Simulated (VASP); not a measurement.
# GaAs (F-43m) in VASP: G0W0 quasiparticle levels with PBE

Aim: the G0W0 quasiparticle levels of GaAs with PBE.

All numbers are computed with VASP 6.6.1; they aren't measurements. Logs are shortened: lines on timing, memory, paths and dates and some standing lists are left out, and cuts for length are marked.

## Step 1: The cell of the first run

The structure is cubic, space group F-43m (No. 216). The conventional cell has a = 5.654 Å, b = 5.654 Å, c = 5.654 Å, α = 90.00°, β = 90.00°, γ = 90.00°. Within 3.2 Å of Ga (site symmetry -43m) lie 4 As at 2.45 Å. As (site symmetry -43m) has 4 Ga at 2.45 Å within 3.2 Å.

## Step 2: G0W0 quasiparticle levels, PBE

POSCAR

```
GaAs
1.0
    0.0000000000      2.8270000000      2.8270000000
    2.8270000000      0.0000000000      2.8270000000
    2.8270000000      2.8270000000      0.0000000000
Ga As
1 1
Direct
    0.0000000000      0.0000000000      0.0000000000
    0.2500000000      0.2500000000      0.2500000000
```

INCAR.step1

```
SYSTEM = GaAs
PREC = Accurate
ENCUT = 500
EDIFF = 1E-8
ISMEAR = 0
SIGMA = 0.01
LREAL = .False.
LASPH = .True.
NELM = 60
ALGO = Normal
LWAVE = .True.
LCHARG = .False.
GGA = PE
```

INCAR.step2

```
SYSTEM = GaAs
PREC = Accurate
ENCUT = 500
EDIFF = 1E-8
ISMEAR = 0
SIGMA = 0.01
LREAL = .False.
LASPH = .True.
NELM = 1
ALGO = Exact
LWAVE = .True.
LCHARG = .False.
GGA = PE
NBANDS = 299
LOPTICS = .True.
ISTART = 1
```

INCAR.step3

```
SYSTEM = GaAs
PREC = Accurate
ENCUT = 500
EDIFF = 1E-8
ISMEAR = 0
SIGMA = 0.01
LREAL = .False.
LASPH = .True.
ALGO = EVGW0
LWAVE = .False.
LCHARG = .False.
GGA = PE
NELMGW = 1
NBANDS = 299
ENCUTGW = 160.0
NOMEGA = 48
PRECFOCK = Fast
ISTART = 1
NBANDSGW = 17
```

KPOINTS

```
Automatic mesh
0
Gamma
  3 3 3
  0 0 0
```

Potentials or basis: VASP PAW PBE potentials, release 64 (Ga_d_GW, As_GW).

The run is started by

```bash
> cat potpaw_PBE.64/Ga_d_GW/POTCAR potpaw_PBE.64/As_GW/POTCAR > POTCAR
> cp INCAR.step1 INCAR
> mpirun -np 1 vasp_std > vasp.out
> cp INCAR.step2 INCAR
> mpirun -np 1 vasp_std > vasp.out
> cp INCAR.step3 INCAR
> mpirun -np 1 vasp_std > vasp.out
```

OUTCAR:

```text
SYSTEM = GaAs
   PREC = Accurate
   ENCUT = 500
   EDIFF = 1E-8
   ISMEAR = 0
   LREAL = .False.
   LASPH = .True.
   GGA = PE
   NELMGW = 1
   ENCUTGW = 160.0
   PRECFOCK = Fast
   ISTART = 1

 ion  position               nearest neighbor table
   1  0.000  0.000  0.000-   2 2.45   2 2.45   2 2.45   2 2.45
   2  0.250  0.250  0.250-   1 2.45   1 2.45   1 2.45   1 2.45

  LATTYP: Found a face centered cubic cell.
 ALAT       =     5.6540000000

  Lattice vectors:

 A1 = (   0.0000000000,   2.8270000000,   2.8270000000)
 A2 = (   2.8270000000,   0.0000000000,   2.8270000000)
 A3 = (   2.8270000000,   2.8270000000,   0.0000000000)

Analysis of symmetry for initial positions (statically):
=====================================================================
 Subroutine PRICEL returns:
 Original cell was already a primitive cell.

 Routine SETGRP: Setting up the symmetry group for a
 face centered cubic supercell.

 Subroutine GETGRP returns: Found 24 space group operations
 (whereof 24 operations were pure point group operations)
 out of a pool of 48 trial point group operations.

The static configuration has the point symmetry T_d .

Analysis of symmetry for dynamics (positions and initial velocities):
=====================================================================
 Subroutine PRICEL returns:
 Original cell was already a primitive cell.

 Routine SETGRP: Setting up the symmetry group for a
 face centered cubic supercell.

 Subroutine GETGRP returns: Found 24 space group operations
 (whereof 24 operations were pure point group operations)
 out of a pool of 48 trial point group operations.

The dynamic configuration has the point symmetry T_d .

 Subroutine INISYM returns: Found 24 space group operations
 (whereof 24 operations are pure point group operations),
 and found     1 'primitive' translations

----------------------------------------------------------------------------------------

                                     Primitive cell

  volume of cell :      45.1864

  direct lattice vectors                    reciprocal lattice vectors
     0.000000000  2.827000000  2.827000000    -0.176865936  0.176865936  0.176865936
     2.827000000  0.000000000  2.827000000     0.176865936 -0.176865936  0.176865936
     2.827000000  2.827000000  0.000000000     0.176865936  0.176865936 -0.176865936

  length of vectors
     3.997981741  3.997981741  3.997981741     0.306340787  0.306340787  0.306340787

  position of ions in fractional coordinates (direct lattice)
     0.000000000  0.000000000  0.000000000
     0.250000000  0.250000000  0.250000000

  ion indices of the primitive-cell ions
   primitive index   ion index
                 1           1
                 2           2

----------------------------------------------------------------------------------------

 KPOINTS: Automatic mesh

Automatic generation of k-mesh.
 Grid dimensions read from file:
 generate k-points for:    3    3    3

 Generating k-lattice:

  Cartesian coordinates                     Fractional coordinates (reciprocal lattice)
    -0.058955312  0.058955312  0.058955312     0.333333333  0.000000000  0.000000000
     0.058955312 -0.058955312  0.058955312     0.000000000  0.333333333  0.000000000
     0.058955312  0.058955312 -0.058955312     0.000000000  0.000000000  0.333333333

  Length of vectors
     0.102113596  0.102113596  0.102113596

  Shift w.r.t. Gamma in fractional coordinates (k-lattice)
     0.000000000  0.000000000  0.000000000

 Subroutine IBZKPT returns following result:
 ===========================================

 Found      4 irreducible k-points:

 Following reciprocal coordinates:
            Coordinates               Weight
  0.000000  0.000000  0.000000      1.000000
  0.333333  0.000000  0.000000      8.000000
  0.333333  0.333333  0.000000      6.000000
 -0.333333  0.333333  0.000000     12.000000
   k-points           NKPTS =      4   k-points in BZ     NKDIM =     27   number of bands    NBANDS=    299
   number of dos      NEDOS =    301   number of ions     NIONS =      2
   total plane-waves  NPLWV =  27000
   dimension x,y,z NGX =    30 NGY =   30 NGZ =   30
   dimension x,y,z NGXF=    60 NGYF=   60 NGZF=   60
   ions per type =               1   1
   NGX,Y,Z   is equivalent  to a cutoff of  12.47, 12.47, 12.47 a.u.
   NGXF,Y,Z  is equivalent  to a cutoff of  24.95, 24.95, 24.95 a.u.
 SYSTEM =  GaAs
   PREC   = accura    normal or accurate (medium, high low for compatibility)
   ISTART =      1    job   : 0-new  1-cont  2-samecut
   ICHARG =      0    charge: 1-file 2-atom 10-const
   ISPIN  =      1    spin polarized calculation?
   LNONCOLLINEAR =      F non collinear calculations
   LSORBIT =      F    spin-orbit coupling
   LASPH  =      T    aspherical Exc in radial PAW
   ENCUT  =  500.0 eV  36.75 Ry    6.06 a.u.   7.29  7.29  7.29*2*pi/ulx,y,z
   NELM   =     60;   NELMIN=  2; NELMDL=  0     # of ELM steps
   EDIFF  = 0.1E-07   stopping-criterion for ELM
   LREAL  =      F    real-space projection
   EDIFFG = 0.1E-06   stopping-criterion for IOM
   NSW    =      0    number of steps for IOM
   IBRION =     -1    ionic relax: 0-MD 1-quasi-New 2-CG
   NFREE  =      0    steps in history (QN), initial steepest desc. (CG)
   ISIF   =      0    stress and relaxation
   ISYM   =      3    0-nonsym 1-usesym 2-fastsym
   POTIM  = 0.5000    time-step for ionic-motion
   TEBEG  =    0.0;   TEEND  =   0.0 temperature during run
   PSTRESS=    0.0 pullay stress
   NELECT =      18.0000    total number of electrons
   NUPDOWN=      -1.0000    fix difference up-down
   EMIN   =  10.00;   EMAX   =-10.00  energy-range for DOS
   EFERMI =   0.00;   METHOD = LEGACY
   ISMEAR =     0;   SIGMA  =   0.01  broadening in eV -4-tet -1-fermi 0-gaus
   EFERMI_NEDOS =   21; number of points for ismear=-14 and -15
   IALGO  =     38    algorithm
   IMIX   =      4    mixing-type and parameters
     AMIX     =   0.40;   BMIX     =  1.00
     AMIX_MAG =   1.60;   BMIX_MAG =  1.00
  volume/ion in A,a.u.               =      22.59       152.47
  Fermi-wavevector in a.u.,A,eV,Ry     =   1.204564  2.276296 19.741704  1.450974
  Thomas-Fermi vector in A             =   2.340285
   LORBIT       =      0    0 simple, 1 ext, 2 COOP (PROOUT), +10 PAW based schemes
   GGA     = PE    functional components
   LHFCALC =     T    Hartree Fock is set to
   PRECFOCK=fast      Normal, Fast or Accurate (Low or Medium for compatibility)
   ENCUT4O =  -1.0   cutoff for four orbital integrals eV
   NKREDX  =     1    reduce k-point grid by
   NKREDY  =     1    reduce k-point grid by
   NKREDZ  =     1    reduce k-point grid by
   AEXX    =    1.0000 exact exchange contribution
   HFSCREEN=    0.0000 screening length (either q_TF or 0.3 A-1)
   HFSCREENC=   0.0000 screening length for correlation (either q_TF or 0.3 A-1)
   ENCUTFOCK=  -1.0 apply spherical cutoff to Coloumb kernel
   IVDW    =     0    specifies the selected vdW correction
   LEPSILON=     F    determine dielectric tensor
   LRPA    =     F    only Hartree local field effects (RPA)
   LRPAFORCE           =     F    calculate RPA forces
   ENCUTGW             = 160.0    cutoff for response function in eV
   ENCUTGWSOFT         = 128.0    soft cutoff for Coulomb kernel in GW response function in eV
   ENCUTLF             =  -1.0    cutoff for local field effects
   NELMGW              =     1    number of iterations in solving QP/BSE equation
   NELMHF              =     1    number of iterations in the inner HF iteration
   NKREDLFX            =     1    NKREDLFY  =   1   NKREDLFZ  =   1
 non-spin polarized calculation
 Gauss-broadening in eV      SIGMA  =   0.01
  energy-cutoff  :      500.00
  volume of cell :       45.19
 maximum number of plane-waves:      1150
 NGX is ok and might be reduce to    30
   NGX = 15   NGY = 15   NGZ = 15
 maximum number of plane-waves:       212

 QP shifts <psi_nk| G(iteration)W_0 |psi_nk>: iteration 1
 for sc-GW calculations column KS-energies equals QP-energies in previous step
 and V_xc(KS)=  KS-energies - (<T + V_ion + V_H > + <T+V_H+V_ion>^1  + <V_x>^1)

 k-point   1 :       0.0000    0.0000    0.0000
  band No.  KS-energies  QP-energies   sigma(KS)   V_xc(KS)     V^pw_x(r,r')   Z            occupation Imag(sigma)

      1     -10.9669     -13.1822     -24.9543     -21.7138     -35.0599       0.6837       2.0000       0.2159
      2     -10.9669     -13.1822     -24.9543     -21.7138     -35.0599       0.6837       2.0000       0.2159
      3     -10.9669     -13.1822     -24.9543     -21.7138     -35.0599       0.6837       2.0000       0.2159
      4     -10.8914     -13.1231     -25.0724     -21.8106     -35.1524       0.6842       2.0000       0.1839
      5     -10.8914     -13.1231     -25.0724     -21.8106     -35.1524       0.6842       2.0000       0.1839
      6      -8.7617      -9.3421     -11.9564     -11.1299     -18.0686       0.7022       2.0000       1.0552
[... 9 lines left out ...]
     16      13.9989      13.8855      -9.9632      -9.8151      -4.4891       0.7652       0.0000      -0.3356
     17      15.4470      15.1628      -8.0056      -7.6394      -2.1671       0.7759       0.0000      -0.4904

 k-point   2 :       0.3333    0.0000    0.0000
  band No.  KS-energies  QP-energies   sigma(KS)   V_xc(KS)     V^pw_x(r,r')   Z            occupation Imag(sigma)

      1     -11.0242     -13.1904     -24.6040     -21.4315     -34.6352       0.6828       2.0000       0.2379
      2     -10.9516     -13.1722     -24.9852     -21.7423     -35.0926       0.6847       2.0000       0.2130
      3     -10.9516     -13.1722     -24.9852     -21.7423     -35.0926       0.6847       2.0000       0.2130
      4     -10.8894     -13.1245     -25.0759     -21.8162     -35.1617       0.6856       2.0000       0.1833
      5     -10.8894     -13.1245     -25.0759     -21.8162     -35.1617       0.6856       2.0000       0.1833
      6      -7.6093      -8.1813     -12.5376     -11.7145     -18.3628       0.6949       2.0000       0.8500
[... 9 lines left out ...]
     16      13.5595      13.3778      -9.5233      -9.2855      -3.9859       0.7639       0.0000      -0.3623
     17      17.4265      17.2992      -9.5587      -9.3916      -3.0325       0.7622       0.0000      -0.6943

 k-point   3 :       0.3333    0.3333    0.0000
  band No.  KS-energies  QP-energies   sigma(KS)   V_xc(KS)     V^pw_x(r,r')   Z            occupation Imag(sigma)

      1     -11.0505     -13.2033     -24.5522     -21.3942     -34.5823       0.6817       2.0000       0.2423
      2     -10.9308     -13.1607     -25.0400     -21.7898     -35.1574       0.6861       2.0000       0.2093
      3     -10.9308     -13.1607     -25.0400     -21.7898     -35.1574       0.6861       2.0000       0.2093
      4     -10.9095     -13.1279     -25.0079     -21.7555     -35.0762       0.6821       2.0000       0.1863
      5     -10.8819     -13.1207     -25.0878     -21.8305     -35.1784       0.6873       2.0000       0.1811
      6      -7.1941      -7.7624     -12.6126     -11.7996     -18.2764       0.6990       2.0000       0.7914
[... 9 lines left out ...]
     16      17.0241      16.8606      -9.2902      -9.0750      -2.9007       0.7595       0.0000      -0.6382
     17      19.2152      18.9358      -8.7610      -8.3965      -2.4716       0.7668       0.0000      -0.7809

 k-point   4 :      -0.3333    0.3333    0.0000
  band No.  KS-energies  QP-energies   sigma(KS)   V_xc(KS)     V^pw_x(r,r')   Z            occupation Imag(sigma)

      1     -11.0539     -13.1971     -24.5067     -21.3610     -34.5288       0.6813       2.0000       0.2475
      2     -10.9373     -13.1632     -25.0147     -21.7631     -35.1188       0.6845       2.0000       0.2053
      3     -10.9298     -13.1615     -25.0377     -21.7917     -35.1564       0.6875       2.0000       0.2102
      4     -10.8991     -13.1255     -25.0478     -21.7907     -35.1288       0.6835       2.0000       0.1841
      5     -10.8879     -13.1239     -25.0720     -21.8155     -35.1587       0.6866       2.0000       0.1819
      6      -6.4248      -6.9771     -13.0960     -12.3075     -18.5472       0.7004       2.0000       0.6849
[... 9 lines left out ...]
     16      18.2083      18.0405      -9.1679      -8.9506      -2.7261       0.7721       0.0000      -0.7239
     17      18.6218      18.3791      -8.5768      -8.2671      -2.3574       0.7836       0.0000      -0.7207
```

Run time: 89 s. Hardware: 1 thread of Intel Xeon Platinum 8259CL at 2.50GHz (Skylake/Cascade Lake), shared host; peak memory 0.36 GiB.

What came out:

| Item | Value |
| --- | --- |
| Quasiparticle gap | 1.42 eV |
| Least direct quasiparticle gap | 1.42 eV |
| Band gap of the starting levels on the mesh | 0.48 eV |
| Least direct gap of the starting levels on the mesh | 0.48 eV |

Caveat: the k points lie up to 0.64 Å⁻¹ apart; screening cutoff and mesh are small and nothing is extrapolated, so the quasiparticle values aren't converged.

Follow-up:

The output of the VASP run above holds a warning:

```
Automatic setting of frequency mesh for GW failed. Frequency mesh
properly not suitable for determining QP energies. Consider
increasing number of kpoints.
```

The frequency grid, with NOMEGA = 48 and OMEGAMAX left to VASP, is too coarse for a Kohn–Sham gap of 0.48 eV. The warning speaks of k-points, but it appears when OMEGAMAX/NOMEGA is more than about half the Kohn–Sham gap, and a denser frequency grid ends it on the same k mesh.

So the calculation was run again with these lines in the INCAR, and nothing else changed:

```
NOMEGA = 144
OMEGAMAX = 30
```

The warning no longer appears. A third run, with NOMEGA = 240, tests whether that is enough.

|  | first run | second run | third run |
| --- | --- | --- | --- |
| quasiparticle gap (eV) | 1.42 | 1.38 | 1.37 |

Here the coarse grid did little harm: the three gaps lie within 0.05 eV. That could only be known by checking. The k mesh, the bands and the response cutoff are unchanged, so this says nothing about their convergence.

All runs used VASP 6.6.1, the later ones in a build with local bug fixes that don't change this comparison. The second took 56 s on one core of an Intel Xeon 6975P-C, on a shared host.
